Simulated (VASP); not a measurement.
## NiS: the relaxed cell at several levels of theory

Which functional gives which lattice for NiS? The starting structure is a measured crystal structure from the Crystallography Open Database. The first relaxation on each setting starts from this cell expanded by 3 % in volume.

Method: Kohn-Sham DFT with plane waves and PAW; PBEsol, LDA, PBE, PBEsol + D3(BJ), r2SCAN, PBEsol+U (Ni d 6.2 eV), LDA+U (Ni d 6.2 eV) and r2SCAN + rVV10, in VASP 6.6.1.

## 1. Set-up

The structure is hexagonal, space group P6_3/mmc (No. 194). Conventional cell: a = 3.439 Å, b = 3.439 Å, c = 5.351 Å, α = 90.00°, β = 90.00°, γ = 120.00°. Nearest to Ni lie 6 S at 2.39 Å and 2 Ni at 2.68 Å. S has 6 Ni at 2.39 Å nearest. Farther neighbours and most contacts between anions are not listed.

## 2. Relaxation with PBEsol

PBEsol restores the gradient expansion of exchange and is tuned for the cells of solids. This run starts from the cell of an earlier relaxation, which isn't shown; the restart sets up the plane waves anew.

Contents of INCAR:

```
SYSTEM = NiS
PREC = Accurate
ENCUT = 450
EDIFF = 1E-06
NELM = 100
ISMEAR = 1
SIGMA = 0.15
LREAL = .FALSE.
ALGO = Normal
GGA = PS
NBANDS = 24
ISPIN = 2
MAGMOM = 1 -1 0 0
LMAXMIX = 4
LORBIT = 11
LWAVE = .FALSE.
LCHARG = .FALSE.
KPAR = 4
IBRION = 2
NSW = 50
ISIF = 3
EDIFFG = -0.004
```

Contents of POSCAR:

```
NiS
1.0
    3.4059360900      0.0000000000      0.0000000000
   -1.7029680451      2.9496271777      0.0000000000
    0.0000000000      0.0000000000      5.0763183624
Ni S
2 2
Direct
    0.0000000000      0.0000000000      0.5000000000
    0.0000000000      0.0000000000      0.0000000000
    0.6666666667      0.3333333333      0.7500000000
    0.3333333333      0.6666666667      0.2500000000
```

Contents of KPOINTS:

```
Automatic mesh
0
Gamma
12 12 8
0 0 0
```

The projector-augmented-wave data sets are Ni and S (PBE family, release 64).

Launch:

```console
mpirun -np 4 vasp_std
```

Log:

```text
[banner, memory and clock lines left out]
running    4 mpi-ranks, on    1 nodes
 distrk:  each k-point on    1 cores,    4 groups
 distr:  one band on    1 cores,    1 groups

 POSCAR found type information on POSCAR NiS
 POSCAR found :  2 types and       4 ions
|                                                                             |
|               ----> ADVICE to this user running VASP <----                  |
|                                                                             |
|     You enforced a specific xc type in the INCAR file but a different       |
|     [... a line on the potential file left out ...]
|     I HOPE YOU KNOW WHAT YOU ARE DOING!                                     |
|                                                                             |

 LDA part: xc-table for (Slater+PW92), standard interpolation
 POSCAR, INCAR and KPOINTS ok, starting setup
 FFT: planning ... GRIDC
 FFT: planning ... GRID_SOFT
 FFT: planning ... GRID
 WAVECAR not read
 entering main loop
       N       E                     dE             d eps       ncg     rms          rms(c)
DAV:   1     0.195518950074E+03    0.19552E+03   -0.12991E+04  9248   0.140E+03
DAV:   2    -0.862291678728E+01   -0.20414E+03   -0.19026E+03  9672   0.300E+02
DAV:   3    -0.243056417194E+02   -0.15683E+02   -0.15048E+02 11520   0.939E+01
DAV:   4    -0.247657977692E+02   -0.46016E+00   -0.45907E+00 10712   0.163E+01
DAV:   5    -0.247832033128E+02   -0.17406E-01   -0.17402E-01 12440   0.320E+00    0.225E+01
DAV:   6    -0.266038588901E+02   -0.18207E+01   -0.28374E+01 10776   0.102E+02    0.237E+01
DAV:   7    -0.224641003238E+02    0.41398E+01   -0.10520E+01 10560   0.796E+01    0.789E+00
DAV:   8    -0.225685167698E+02   -0.10442E+00   -0.12505E+00 12632   0.840E+00    0.243E+00
DAV:   9    -0.225432376109E+02    0.25279E-01   -0.49884E-02 13040   0.411E+00    0.791E-01
DAV:  10    -0.225428764569E+02    0.36115E-03   -0.10633E-02 14056   0.981E-01    0.376E-01
DAV:  11    -0.225428670940E+02    0.93629E-05   -0.15942E-03 14632   0.762E-01    0.112E-01
DAV:  12    -0.225429441890E+02   -0.77095E-04   -0.32099E-04 14296   0.342E-01    0.551E-02
DAV:  13    -0.225429692964E+02   -0.25107E-04   -0.58151E-05 13112   0.851E-02    0.374E-02
DAV:  14    -0.225429635608E+02    0.57357E-05   -0.97822E-06 13960   0.413E-02    0.174E-02
DAV:  15    -0.225429633853E+02    0.17547E-06   -0.49883E-06 12720   0.366E-02
   1 F= -.22542963E+02 E0= -.22542670E+02  d E =-.225430E+02  mag=    -0.0000
 curvature:   0.00 expect dE= 0.000E+00 dE for cont linesearch  0.000E+00
 trial: gam= 0.00000 g(F)=  0.310E-47 g(S)=  0.385E-04 ort = 0.000E+00 (trialstep = 0.100E+01)
 search vector abs. value=  0.385E-04
 bond charge predicted
       N       E                     dE             d eps       ncg     rms          rms(c)
DAV:   1    -0.225435117637E+02   -0.54820E-03   -0.62220E-03  9928   0.114E+00    0.210E-01
DAV:   2    -0.225437341243E+02   -0.22236E-03   -0.48901E-03 10336   0.149E+00    0.219E-01
DAV:   3    -0.225429851234E+02    0.74900E-03   -0.16245E-03 10384   0.925E-01    0.489E-02
DAV:   4    -0.225429631636E+02    0.21960E-04   -0.14034E-04 10560   0.818E-02    0.219E-02
DAV:   5    -0.225429608436E+02    0.23200E-05   -0.50162E-06 12416   0.308E-02    0.122E-02
DAV:   6    -0.225429606742E+02    0.16938E-06   -0.22798E-06  7672   0.122E-02
   2 F= -.22542961E+02 E0= -.22542663E+02  d E =0.271109E-05  mag=    -0.0000
 trial-energy change:    0.000003  1 .order   -0.000019   -0.000039    0.000000
 step:   0.9936(harm=  0.9936)  dis= 0.00000  next Energy=   -22.542983 (dE=-0.191E-04)
 reached required accuracy - stopping structural energy minimisation
```

Wall time 1.8 min (4 MPI ranks of AMD EPYC 7R43, shared host); peak memory 0.91 GiB.

Lines that name or quote the potential files are left out of all logs, and their timing lines are given in words.

OUTCAR, selected parts (step 2):

```text
ion  position               nearest neighbor table
   1  0.000  0.000  0.500-   3 2.34   4 2.34   3 2.34   4 2.34   3 2.34   4 2.34   2 2.54   2 2.54

  LATTYP: Found a hexagonal cell.
 ALAT       =     3.4059360900
 C/A-ratio  =     1.4904326530

 Subroutine GETGRP returns: Found 24 space group operations
 (whereof 12 operations were pure point group operations)

The static configuration has the point symmetry D_3d.
 The point group associated with its full space group is D_6h.

 Found     95 irreducible k-points:

   k-points           NKPTS =     95   k-points in BZ     NKDIM =     95   number of bands    NBANDS=     24

   dimension x,y,z NGX =    24 NGY =   24 NGZ =   36
   dimension x,y,z NGXF=    48 NGYF=   48 NGZF=   72

   ENCUT  =  450.0 eV  33.07 Ry    5.75 a.u.   5.89  5.89  8.78*2*pi/ulx,y,z

   NELECT =      32.0000    total number of electrons

 k-points in reciprocal lattice and weights: Automatic mesh
   0.00000000  0.00000000  0.00000000       0.001
   0.08333333  0.00000000  0.00000000       0.005
   0.16666667 -0.00000000  0.00000000       0.005
   0.25000000  0.00000000  0.00000000       0.005
   0.33333333  0.00000000  0.00000000       0.005
   0.41666667  0.00000000  0.00000000       0.005
   0.50000000  0.00000000  0.00000000       0.003
   0.08333333  0.08333333  0.00000000       0.005
   0.16666667  0.08333333  0.00000000       0.010
[...]
0.33333333  0.25000000  0.50000000       0.010
   0.33333333  0.33333333  0.50000000       0.002

 average (electrostatic) potential at core
       1 -82.0719       2 -82.0719       3 -83.3953       4 -83.3953

 E-fermi :   9.3725

 spin component 1
 k-point     1 :       0.0000    0.0000    0.0000
  band No.  band energies     occupation
    ...
     12       7.6430      1.00000
     13       7.8654      1.00000
     14       7.8654      1.00000
     15       8.7516      1.00000
     16       9.1303      1.02236
     17      11.0035     -0.00000
     18      11.0035     -0.00000
     19      12.6520      0.00000
     20      14.2288      0.00000
     21      15.9086      0.00000
    ...

 k-point     2 :       0.0833    0.0000    0.0000
  band No.  band energies     occupation
    ...
     12       7.7688      1.00000
     13       7.8288      1.00000
     14       7.8630      1.00000
     15       9.0287      1.00278
     16       9.1089      1.01611
     17      10.5732     -0.00000
     18      10.9260     -0.00000
     19      13.2459      0.00000
     20      14.6683      0.00000
     21      15.8017      0.00000
    ...

 k-point     3 :       0.1667   -0.0000    0.0000
  band No.  band energies     occupation
    ...
     11       7.4881      1.00000
     12       7.7753      1.00000
     13       7.8577      1.00000
     14       7.8992      1.00000
     15       9.0245      1.00249
     16       9.5545     -0.03544
     17       9.8861     -0.00001
     18      10.8225     -0.00000
     19      13.9832      0.00000
     20      15.5032      0.00000
    ...

 k-point     4 :       0.2500    0.0000    0.0000
  band No.  band energies     occupation
    ...
     12       7.7196      1.00000
     13       7.8473      1.00000
     14       7.8555      1.00000
     15       8.8501      1.00000
     16       9.2583      0.97954
     17       9.9807     -0.00000
     18      10.8489     -0.00000
     19      14.0501      0.00000
     20      15.6249      0.00000
     21      15.7103      0.00000
    ...

 k-point     5 :       0.3333    0.0000    0.0000
  band No.  band energies     occupation
    ...
     12       7.6600      1.00000
     13       7.6728      1.00000
     14       7.8637      1.00000
     15       8.5423      1.00000
     16       8.8207      1.00000
     17      10.1524     -0.00000
     18      10.9751     -0.00000
     19      13.9175      0.00000
     20      14.9334      0.00000
     21      15.0512      0.00000
    ...

 k-point     6 :       0.4167    0.0000    0.0000
  band No.  band energies     occupation
    ...
     12       7.5076      1.00000
     13       7.5904      1.00000
     14       7.8829      1.00000
     15       8.1821      1.00000
     16       8.6306      1.00000
     17      10.1449     -0.00000
     18      11.0954     -0.00000
     19      13.8787      0.00000
     20      14.4291      0.00000
     21      14.7648      0.00000
    ...

  Total        0.0021608      0.0021608     -0.0029249     -0.0000000      0.0000000     -0.0000000
  in kB        0.0679640      0.0679640     -0.0919987     -0.0000000      0.0000000     -0.0000000
  external PRESSURE =       0.0146431 kB  Pullay stress =       0.0000000 kB

  energy-cutoff  :      450.00
  volume of cell :       50.94
      direct lattice vectors                 reciprocal lattice vectors
     3.404703617  0.000000000  0.000000000     0.293711322  0.169574311  0.000000000
    -1.702351809  2.948559825 -0.000000000    -0.000000000  0.339148621 -0.000000000
    -0.000000000  0.000000000  5.074033153    -0.000000000  0.000000000  0.197081881

 POSITION                                       TOTAL-FORCE (eV/Angst)
 -----------------------------------------------------------------------------------
     -0.00000      0.00000      2.53702         0.000000     -0.000000      0.000000
     -0.00000      0.00000      5.07403         0.000000     -0.000000      0.000000
      1.70235      0.98285      3.80552        -0.000000      0.000000      0.000000
     -0.00000      1.96571      1.26851         0.000000     -0.000000     -0.000000
 -----------------------------------------------------------------------------------
    total drift:                               -0.000000      0.000000      0.000000

  FREE ENERGIE OF THE ION-ELECTRON SYSTEM (eV)
  ---------------------------------------------------
  free  energy   TOTEN  =       -22.5429606742 eV

  energy  without entropy=      -22.5420681344  energy(sigma->0) =      -22.54266316

 reached required accuracy - stopping structural energy minimisation

 total charge
# of ion       s       p       d       tot
------------------------------------------
    1        0.418   0.520   8.454   9.393
    2        0.418   0.520   8.454   9.393
    3        1.349   2.277   0.000   3.626
    4        1.349   2.277   0.000   3.626
--------------------------------------------------
tot          3.534   5.595  16.908  26.037

 magnetization (x)
# of ion       s       p       d       tot
------------------------------------------
    1       -0.000  -0.000   0.000   0.000
    2        0.000   0.000  -0.000  -0.000
    3        0.000   0.000   0.000   0.000
    4        0.000   0.000   0.000   0.000
--------------------------------------------------
tot          0.000   0.000   0.000   0.000

[... 1 further part left out ...]
```

The moments of the start collapse, so the state is non-magnetic; other starts or orders were not tried. The PAW data sets were made with PBE, which is usual practice but a small mismatch for other functionals. The run keeps the 24 symmetry operations of its start, so it cannot find a distortion of lower symmetry.

With PBEsol the relaxed cell holds 12.735 Å³ an atom, -7.09 % against the measured cell, with a = 3.405 Å and c = 5.074 Å.

## 3. Relaxation with LDA

LDA, the lowest rung, knows the local density alone. This run starts from the cell of an earlier relaxation, which isn't shown; the restart sets up the plane waves anew.

Changes to INCAR since step 2:

```diff
@@ -9,3 +9,3 @@
 ALGO = Normal
-GGA = PS
+GGA = CA
 NBANDS = 24
```

Contents of POSCAR:

```
NiS
1.0
    3.3811780239      0.0000000000      0.0000000000
   -1.6905890120      2.9281860634      0.0000000000
    0.0000000000      0.0000000000      5.0089564942
Ni S
2 2
Direct
    0.0000000000      0.0000000000      0.5000000000
    0.0000000000      0.0000000000      0.0000000000
    0.6666666667      0.3333333333      0.7500000000
    0.3333333333      0.6666666667      0.2500000000
```

KPOINTS is that of step 2.

PAW data sets: Ni and S (LDA family, release 64).

Launch:

```console
mpirun -np 4 vasp_std
```

Log:

```text
[banner, memory and clock lines left out]
running    4 mpi-ranks, on    1 nodes
[...]
LDA part: xc-table for (Slater(with rela. corr.)+CA(PZ))
 , standard interpolation
 POSCAR, INCAR and KPOINTS ok, starting setup
[...]
entering main loop
       N       E                     dE             d eps       ncg     rms          rms(c)
DAV:   1     0.195444640904E+03    0.19544E+03   -0.12974E+04  9280   0.141E+03
DAV:   2    -0.980682665565E+01   -0.20525E+03   -0.19133E+03  9624   0.303E+02
DAV:   3    -0.257081310172E+02   -0.15901E+02   -0.15275E+02 11440   0.954E+01
DAV:   4    -0.261817159524E+02   -0.47358E+00   -0.47242E+00 10608   0.167E+01
[...]
DAV:  13    -0.241999941432E+02   -0.75189E-05   -0.63780E-05 10928   0.666E-02    0.211E-02
DAV:  14    -0.241999918109E+02    0.23324E-05   -0.29192E-06 10320   0.182E-02    0.127E-02
DAV:  15    -0.241999913300E+02    0.48088E-06   -0.14635E-06  6856   0.117E-02
   1 F= -.24199991E+02 E0= -.24199569E+02  d E =-.242000E+02  mag=    -0.0000
[...]
N       E                     dE             d eps       ncg     rms          rms(c)
DAV:   1    -0.242001122038E+02   -0.12039E-03   -0.12565E-03 10712   0.531E-01    0.938E-02
DAV:   2    -0.242001540642E+02   -0.41860E-04   -0.99009E-04 10496   0.688E-01    0.973E-02
   2 F= -.24200001E+02 E0= -.24199577E+02  d E =-.922552E-05  mag=    -0.0000
[...]
trial-energy change:   -0.000009  1 .order   -0.000007   -0.000008   -0.000006
 step:   4.0000(harm=  4.0130)  dis= 0.00000  next Energy=   -24.200008 (dE=-0.166E-04)
 reached required accuracy - stopping structural energy minimisation
```

The job ended after 68 s (4 MPI ranks; peak memory 0.82 GiB; 4.4 min of CPU time).

From OUTCAR (step 3):

```text
  Total       -0.0138651     -0.0138651     -0.0031835      0.0000000     -0.0000000     -0.0000000
  in kB       -0.4481724     -0.4481724     -0.1029020      0.0000000     -0.0000000     -0.0000000
  external PRESSURE =      -0.3330823 kB  Pullay stress =       0.0000000 kB

 POSITION                                       TOTAL-FORCE (eV/Angst)
 -----------------------------------------------------------------------------------
      0.00000      0.00000      2.50425        -0.000000      0.000000     -0.000000
      0.00000      0.00000      5.00849        -0.000000      0.000000     -0.000000
      1.69023      0.97585      3.75637        -0.000000     -0.000000      0.000000
     -0.00000      1.95171      1.25212         0.000000     -0.000000     -0.000000
 -----------------------------------------------------------------------------------
    total drift:                               -0.000000      0.000000      0.000000

  FREE ENERGIE OF THE ION-ELECTRON SYSTEM (eV)
  ---------------------------------------------------
  free  energy   TOTEN  =       -24.2000005555 eV

  energy  without entropy=      -24.1987313267  energy(sigma->0) =      -24.19957748

 magnetization (x)
# of ion       s       p       d       tot
------------------------------------------
    1        0.000  -0.000   0.000   0.000
    2       -0.000   0.000  -0.000  -0.000
    3        0.000   0.000   0.000   0.000
    4        0.000   0.000   0.000   0.000
--------------------------------------------------
tot          0.000   0.000   0.000   0.000

[... 2 parts as in an earlier step ...]

[... 2 further parts left out ...]
[key lines of the parts left out:]
E-fermi :   9.7168
```

With LDA the relaxed cell holds 12.392 Å³ an atom, -9.59 % against the measured cell, with a = 3.380 Å and c = 5.008 Å. That is -2.69 % from PBEsol.

## 4. Relaxation with PBE

PBE, the usual starting point, adds the gradient of the density. This run starts from the cell of an earlier relaxation, which isn't shown; the restart sets up the plane waves anew.

Changes to INCAR since step 3:

```diff
@@ -9,3 +9,3 @@
 ALGO = Normal
-GGA = CA
+GGA = PE
 NBANDS = 24
```

Contents of POSCAR:

```
NiS
1.0
    3.4501909155      0.0000000000      0.0000000000
   -1.7250954578      2.9879529808      0.0000000000
    0.0000000000      0.0000000000      5.1856093732
Ni S
2 2
Direct
    0.0000000000      0.0000000000      0.5000000000
    0.0000000000      0.0000000000      0.0000000000
    0.6666666667      0.3333333333      0.7500000000
    0.3333333333      0.6666666667      0.2500000000
```

KPOINTS is that of step 3.

The projector-augmented-wave data sets are Ni and S (PBE family, release 64).

Launch:

```console
mpirun -np 4 vasp_std
```

Log:

```text
[banner, memory and clock lines left out]
running    4 mpi-ranks, on    1 nodes
[...]
LDA part: xc-table for (Slater+PW92), standard interpolation
 POSCAR, INCAR and KPOINTS ok, starting setup
[...]
entering main loop
       N       E                     dE             d eps       ncg     rms          rms(c)
DAV:   1     0.200170250766E+03    0.20017E+03   -0.12968E+04  9160   0.138E+03
DAV:   2    -0.555652326090E+01   -0.20573E+03   -0.19181E+03  9696   0.300E+02
DAV:   3    -0.218718307650E+02   -0.16315E+02   -0.15652E+02 11424   0.950E+01
DAV:   4    -0.223530289752E+02   -0.48120E+00   -0.48016E+00 10768   0.166E+01
[...]
DAV:  17    -0.202799720995E+02   -0.39357E-05   -0.72040E-05 12664   0.300E-01    0.160E-02
DAV:  18    -0.202799830365E+02   -0.10937E-04   -0.20644E-05 12320   0.411E-02    0.506E-03
DAV:  19    -0.202799832084E+02   -0.17186E-06   -0.82732E-07  5752   0.191E-02
   1 F= -.20279983E+02 E0= -.20279840E+02  d E =-.202800E+02  mag=     0.0000
[...]
reached required accuracy - stopping structural energy minimisation
```

Elapsed: 1.7 min, on 4 MPI ranks; peak memory 0.94 GiB; 6.6 min of CPU time.

Parts of OUTCAR (step 4):

```text
  Total       -0.0120212     -0.0120212     -0.0144078      0.0000000      0.0000000     -0.0000000
  in kB       -0.3602823     -0.3602823     -0.4318099      0.0000000      0.0000000     -0.0000000
  external PRESSURE =      -0.3841248 kB  Pullay stress =       0.0000000 kB

 POSITION                                       TOTAL-FORCE (eV/Angst)
 -----------------------------------------------------------------------------------
      0.00000      0.00000      2.59280         0.000000      0.000000      0.000000
      0.00000      0.00000      0.00000         0.000000      0.000000      0.000000
      1.72510      0.99598      3.88921        -0.000000      0.000000     -0.000000
     -0.00000      1.99197      1.29640         0.000000     -0.000000     -0.000000
 -----------------------------------------------------------------------------------
    total drift:                               -0.000000      0.000000      0.000000

  FREE ENERGIE OF THE ION-ELECTRON SYSTEM (eV)
  ---------------------------------------------------
  free  energy   TOTEN  =       -20.2799832084 eV

  energy  without entropy=      -20.2795527077  energy(sigma->0) =      -20.27983971

 magnetization (x)
# of ion       s       p       d       tot
------------------------------------------
    1       -0.000   0.000  -0.000  -0.000
    2        0.000  -0.000   0.000   0.000
    3        0.000   0.000   0.000   0.000
    4        0.000   0.000   0.000   0.000
--------------------------------------------------
tot          0.000   0.000   0.000   0.000

[... 2 parts as in an earlier step ...]

[... 2 further parts left out ...]
[key lines of the parts left out:]
E-fermi :   8.7357
```

With PBE the relaxed cell holds 13.365 Å³ an atom, -2.49 % against the measured cell, with a = 3.450 Å and c = 5.186 Å. That is +4.95 % from PBEsol.

(Part 1 of 3 ends here.)

[Lines on the potential files, build, host, timing and source positions are cut from VASP's logs without a mark.]

[Logs are printed without paths, hosts, clocks, repeated set-up lines and the standing remarks that a program may print on its own settings, such as how far it seeks lower states.]

[Hosts, paths, dates, database ids (printed as entryN), source tags and the programs' standing remarks are cut or masked in the printed files.]
